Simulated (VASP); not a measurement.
Runs of VASP 6.6.1 on SbW2. It takes space group Fm-3m (No. 225, cubic). The conventional cell has a = 6.266 Å, b = 6.266 Å, c = 6.266 Å, α = 90.00°, β = 90.00°, γ = 90.00°. Sb (site symmetry m-3m) has 8 W at 2.71 Å as nearest neighbours. W (site symmetry -43m) is surrounded by 4 Sb at 2.71 Å. The cell comes from a database or a generator and needn't be the stable form of this composition.

| task | cell | k mesh | cutoff (eV) | smearing | twin part | gap on the mesh (eV) | pressure (GPa) | V0 (Å³/atom) |
| --- | --- | --- | --- | --- | --- | --- | --- | --- |
| single point | cell x2 | 6 × 6 × 6 | 520 | gaussian 0.2 eV | whole | metal | 0.4 | - |
| single point | random cell by space group and Wyckoff sites (Fm-3m, No. 225) | 6 × 6 × 6 | 520 | gaussian 0.1 eV | end | metal | 0.2 | - |
| single point | random cell by space group and Wyckoff sites (Fm-3m, No. 225) | 12 × 12 × 12 | 520 | gaussian 0.1 eV | end | metal | 0.2 | - |
| relaxation of cell and atoms | relaxed from: random cell by space group and Wyckoff sites (Fm-3m, No. 225) | 6 × 6 × 6 | 600 | gaussian 0.1 eV | relaxation | metal | -0.1 | (a) |
| relaxation of cell and atoms | relaxed from: random cell by space group and Wyckoff sites (Fm-3m, No. 225) | 12 × 12 × 12 | 600 | gaussian 0.1 eV | relaxation | metal | 0.0 | 20.53 |

Alike in all rows: level PBE; potentials or basis VASP PAW PBE potentials, recommended; no spin polarisation.

**Question.** Fill in the values left out.

**Answer.** (a) 20.51.

A k mesh can miss the band edges, and rows without SOC leave out spin-orbit coupling on Sb, W.

Wall time of the runs: PBE single point (3 runs, 3 to 6 atoms), 33 s to 1.8 min each; PBE cell relaxation (2 runs, 3 atoms), 96 s to 3.5 min each. They ran on one MPI rank of Intel Xeon Platinum 8559C (Emerald Rapids). Launch command: `mpirun -np 1 vasp_std > vasp.out`. This isn't a like-for-like benchmark. The hosts were shared with other jobs.

A second look at the settings:

There is a warning in the output of one of the VASP runs behind these results (SbW2, PBE, 6×6×6 mesh):

```
Your highest band is occupied at some k-points! Unless you are
performing a calculation for an insulator or semiconductor, without
unoccupied bands, you have included TOO FEW BANDS!! Please increase
the parameter NBANDS in file INCAR to ensure that the highest band
is unoccupied at all k-points. It is always recommended to include
a few unoccupied bands to accelerate the convergence of
molecular-dynamics runs (even for insulators or semiconductors),
since the presence of unoccupied bands improves wavefunction
prediction and helps to suppress 'band-crossings'.
```

With 20 bands the highest one wasn't always empty. A run without an empty band can't tell whether further states should be occupied, and if they should, its results are off.

The run was repeated with this line in the INCAR, all else as before:

```
NBANDS = 28
```

The warning no longer appears.

|  | first run | second run |
| --- | --- | --- |
| relaxed volume per atom (Å³) | 20.51 | 20.51 |

Here the values hardly move, which could only be known by checking.

Both runs used VASP 6.6.1, the later one in a build with local bug fixes. The second took 45 s on one core of an Intel Xeon 6975P-C, on a shared host.
